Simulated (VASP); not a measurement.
# ZnO (P6_3mc) in VASP: dielectric tensor with r2SCAN

Aim: the dielectric tensor of ZnO with r2SCAN.

All numbers are computed with VASP 6.6.1; they aren't measurements. Logs are shortened: lines on timing, memory, paths and dates and some standing lists are left out, and cuts for length are marked.

## (1) The cell of the first run

The structure is hexagonal, space group P6_3mc (No. 186). The conventional cell has a = 3.203 Å, b = 3.203 Å, c = 5.159 Å, α = 90.00°, β = 90.00°, γ = 120.00°. Within 2.6 Å of Zn (site symmetry 3m) lie 4 O at 1.95 to 1.96 Å. O (site symmetry 3m) has 4 Zn at 1.95 to 1.96 Å within 2.6 Å.

## (2) Dielectric tensor, r2SCAN (strain -1.0%)

Input file INCAR:

```
SYSTEM = ZnO
PREC = Accurate
ENCUT = 520
EDIFF = 1E-8
ISMEAR = 0
SIGMA = 0.01
LREAL = .False.
LASPH = .True.
NELM = 60
ALGO = Normal
ISIF = 2
LWAVE = .False.
LCHARG = .False.
METAGGA = R2SCAN
LMIXTAU = .True.
LCALCEPS = .True.
```

Input file KPOINTS:

```
regular mesh
0
Gamma
  9 9 4
  0 0 0
```

Input file POSCAR:

```
ZnO
1.0
    3.2029874582      0.0000000000      0.0000000000
   -1.6014937291      2.7738685068      0.0000000000
    0.0000000000      0.0000000000      5.1588423132
Zn O
2 2
Direct
    0.3333333333      0.6666666667     -0.0023477533
    0.6666666667      0.3333333333      0.4976522467
    0.3333333333      0.6666666667      0.3773477533
    0.6666666667      0.3333333333      0.8773477533
```

Potentials or basis: VASP PAW PBE potentials, release 64 (Zn, O).

Launch:

```bash
> cat potpaw_PBE.64/Zn/POTCAR potpaw_PBE.64/O/POTCAR > POTCAR
> mpirun -np 1 vasp_std > vasp.out
```

OUTCAR:

```text
SYSTEM = ZnO
   PREC = Accurate
   ENCUT = 520
   EDIFF = 1E-8
   ISMEAR = 0
   LREAL = .False.
   LASPH = .True.
   NELM = 60
   ISIF = 2
   METAGGA = R2SCAN

 ion  position               nearest neighbor table
   1  0.333  0.667  0.998-   4 1.95   4 1.95   4 1.95   3 1.96
   2  0.667  0.333  0.498-   3 1.95   3 1.95   3 1.95   4 1.96
   3  0.333  0.667  0.377-   2 1.95   2 1.95   2 1.95   1 1.96
   4  0.667  0.333  0.877-   1 1.95   1 1.95   1 1.95   2 1.96

  LATTYP: Found a hexagonal cell.
 ALAT       =     3.2029874582
 C/A-ratio  =     1.6106345655

  Lattice vectors:

 A1 = (   3.2029874582,   0.0000000000,   0.0000000000)
 A2 = (  -1.6014937291,   2.7738685068,   0.0000000000)
 A3 = (   0.0000000000,   0.0000000000,   5.1588423132)

Analysis of symmetry for initial positions (statically):
=====================================================================
 Subroutine PRICEL returns:
 Original cell was already a primitive cell.

 Routine SETGRP: Setting up the symmetry group for a
 hexagonal supercell.

 Subroutine GETGRP returns: Found 12 space group operations
 (whereof  6 operations were pure point group operations)
 out of a pool of 24 trial point group operations.

The static configuration has the point symmetry C_3v.
 The point group associated with its full space group is C_6v.

Analysis of symmetry for dynamics (positions and initial velocities):
=====================================================================
 Subroutine PRICEL returns:
 Original cell was already a primitive cell.

 Routine SETGRP: Setting up the symmetry group for a
 hexagonal supercell.

 Subroutine GETGRP returns: Found 12 space group operations
 (whereof  6 operations were pure point group operations)
 out of a pool of 24 trial point group operations.

The dynamic configuration has the point symmetry C_3v.
 The point group associated with its full space group is C_6v.

 Subroutine INISYM returns: Found 12 space group operations
 (whereof  6 operations are pure point group operations),
 and found     1 'primitive' translations

----------------------------------------------------------------------------------------

                                     Primitive cell

  volume of cell :      45.8346
[... 141 lines left out ...]
  free energy    TOTEN  =       -36.23574879 eV

  energy without entropy =      -36.23574879  energy(sigma->0) =      -36.23574879

 E-fermi :   1.2675     XC(G=0): -11.8840

 val. band max:        1.2044442004   @ k =   0.0000   0.0000   0.0000
 cond. band min:   10000.0000000000   @ k =   0.0000   0.0000   0.0000
 fundamental gap:   9998.7955557996
 Fermi energy:         1.2675089673

 k-point     1 :       0.0000    0.0000    0.0000
  band No.  band energies     occupation
      1     -18.2001      2.00000
      2     -17.4580      2.00000
      3      -4.8163      2.00000
      4      -4.8162      2.00000
      5      -4.8010      2.00000
      6      -4.7535      2.00000
[... 589 lines left out ...]
     21   10000.0000      0.00000
     22   10000.0000      0.00000

 [... further k-points ...]

------------------------ aborting loop because EDIFF is reached ----------------------------------------

            Ionic dipole moment: p[ion]=(     0.00000     0.00000    38.54598 ) |e| Angst

 Total electronic dipole moment: p[elc]=(    -0.00000     0.00000    -5.10990 ) |e| Angst

 MACROSCOPIC STATIC DIELECTRIC TENSOR (including local field effects)
 ------------------------------------------------------
           4.197665     0.000000    -0.000000
          -0.000000     4.197665     0.000000
           0.000000     0.000000     4.218640
 ------------------------------------------------------

 PIEZOELECTRIC TENSOR (including local field effects) (e Angst)
          XX          YY          ZZ          XY          YZ          ZX
  --------------------------------------------------------------------------------
  x     0.00000     0.00000     0.00000     0.00000     0.00000     1.09735
  y     0.00000    -0.00000     0.00000    -0.00000     1.09730     0.00000
  z     1.03640     1.03640    -2.11909     0.00000     0.00000     0.00000

 PIEZOELECTRIC TENSOR (including local field effects) (C/m^2)
          XX          YY          ZZ          XY          YZ          ZX
  --------------------------------------------------------------------------------
  x     0.00000     0.00000     0.00000     0.00000     0.00000     0.38359
  y     0.00000    -0.00000     0.00000    -0.00000     0.38357     0.00000
  z     0.36228     0.36228    -0.74074     0.00000     0.00000     0.00000

 BORN EFFECTIVE CHARGES (including local field effects) (in |e|, cummulative output)
 ---------------------------------------------------------------------------------
 ion    1
    1     2.06462     0.00000     0.00000
    2     0.00000     2.06462     0.00000
    3     0.00000     0.00000     2.11467
 ion    2
    1     2.06462     0.00000     0.00000
    2     0.00000     2.06462    -0.00000
    3    -0.00000     0.00000     2.11467
 ion    3
    1    -2.06462     0.00000     0.00000
    2     0.00000    -2.06462     0.00000
    3    -0.00000     0.00000    -2.11467
 ion    4
    1    -2.06462     0.00000     0.00000
    2     0.00000    -2.06462    -0.00000
    3     0.00000     0.00000    -2.11467

  FORCE on cell =-STRESS in cart. coord.  units (eV):
  Direction    XX          YY          ZZ          XY          YZ          ZX
  --------------------------------------------------------------------------------------
  -------------------------------------------------------------------------------------
  Total        1.7162949      1.7162949      1.7393962      0.0000000      0.0000000      0.0000000
  in kB       59.9941803     59.9941803     60.8017034      0.0000000      0.0000000      0.0000000
  external PRESSURE =      60.2633547 kB  Pullay stress =       0.0000000 kB

 VOLUME and BASIS-vectors are now :
 -----------------------------------------------------------------------------
  energy-cutoff  :      520.00
  volume of cell :       45.83
      direct lattice vectors                 reciprocal lattice vectors
     3.202987458  0.000000000  0.000000000     0.312208528  0.180253678  0.000000000
    -1.601493729  2.773868507  0.000000000     0.000000000  0.360507356  0.000000000
     0.000000000  0.000000000  5.158842313     0.000000000  0.000000000  0.193841940

 POSITION                                       TOTAL-FORCE (eV/Angst)
 -----------------------------------------------------------------------------------
     -0.00000      1.84925      5.14673         0.000000      0.000000      0.006239
      1.60149      0.92462      2.56731        -0.000000      0.000000      0.006239
     -0.00000      1.84925      1.94668        -0.000000      0.000000     -0.006239
      1.60149      0.92462      4.52610        -0.000000      0.000000     -0.006239
 -----------------------------------------------------------------------------------
    total drift:                                0.000001      0.000003      0.000598

  FREE ENERGIE OF THE ION-ELECTRON SYSTEM (eV)
  ---------------------------------------------------
  free  energy   TOTEN  =       -36.2357487894 eV

  energy  without entropy=      -36.2357487894  energy(sigma->0) =      -36.23574879
```

Wall time 49 min (1 thread of Intel Xeon Platinum 8559C (Emerald Rapids), shared host); peak memory 0.7 GiB.

What came out:

```yaml
Band_gap_on_the_k_mesh: 1.28 eV
Electronic_dielectric_tensor_diagonal: 4.20, 4.20, 4.22
Born_charges_mean_of_the_diagonal: Zn +2.08; O -2.08 e
```

Electronic dielectric tensor:
```
4.20 0.00 0.00
0.00 4.20 0.00
0.00 0.00 4.22
```

Born effective charge tensors (e):
atom 1, Zn
```
2.06 0.00 0.00
0.00 2.06 0.00
0.00 0.00 2.11
```
atom 2, Zn
```
2.06 0.00 0.00
0.00 2.06 0.00
0.00 0.00 2.11
```
atom 3, O
```
-2.06  0.00  0.00
 0.00 -2.06  0.00
 0.00  0.00 -2.11
```
atom 4, O
```
-2.06  0.00  0.00
 0.00 -2.06  0.00
 0.00  0.00 -2.11
```

Dipole moments of the cell (e·Å, modulo the quantum; the electronic one includes what the last applied field induces): ionic 0.000, 0.000, 38.546; electronic 0.000, 0.000, -5.110

Caveat: the cell differs from its parent crystal (strain -1.0%); the PAW data sets were made with another functional, which shifts forces and pressure a little.

Where the log of VASP gives a gap of about 10000 eV, its empty bands hold a placeholder energy. The results here don't use that gap.

Refining the calculation:

There is a warning in the output of the VASP run above:

```
One or more components of EFIELD_PEAD are too large for comfort. In
all probability, you are too near to the onset of Zener tunneling.
Possible SOLUTIONS:
) Choose a smaller electric field.
) Use a less dense grid of k-points.
```

The finite field is too strong for this gap and k mesh. Near the onset of Zener tunnelling the polarised state is no longer stable, and the response needn't be linear. A weaker field also needs a tight EDIFF, as the signal shrinks with it.

So the calculation was run again with this line in the INCAR, and nothing else changed:

```
EFIELD_PEAD = 0.002 0.002 0.002
```

The warning no longer appears.

|  | first run | second run |
| --- | --- | --- |
| electronic dielectric constant, mean of the diagonal | 4.20 | 4.14 |
| largest Born charge in size, mean of the diagonal (e) | 2.08 | 2.06 |

With the change the dielectric constant falls by 0.06 (1.4 %) and the largest Born charge falls by 0.02 e. The weaker field's signal is nearer the noise of the electronic convergence, so the difference is a guide to the uncertainty rather than a correction.

Both runs used VASP 6.6.1, the later one in a build with local bug fixes that don't change this comparison. The second took 41 min on one core of an Intel Xeon Platinum 8375C, on a shared host.
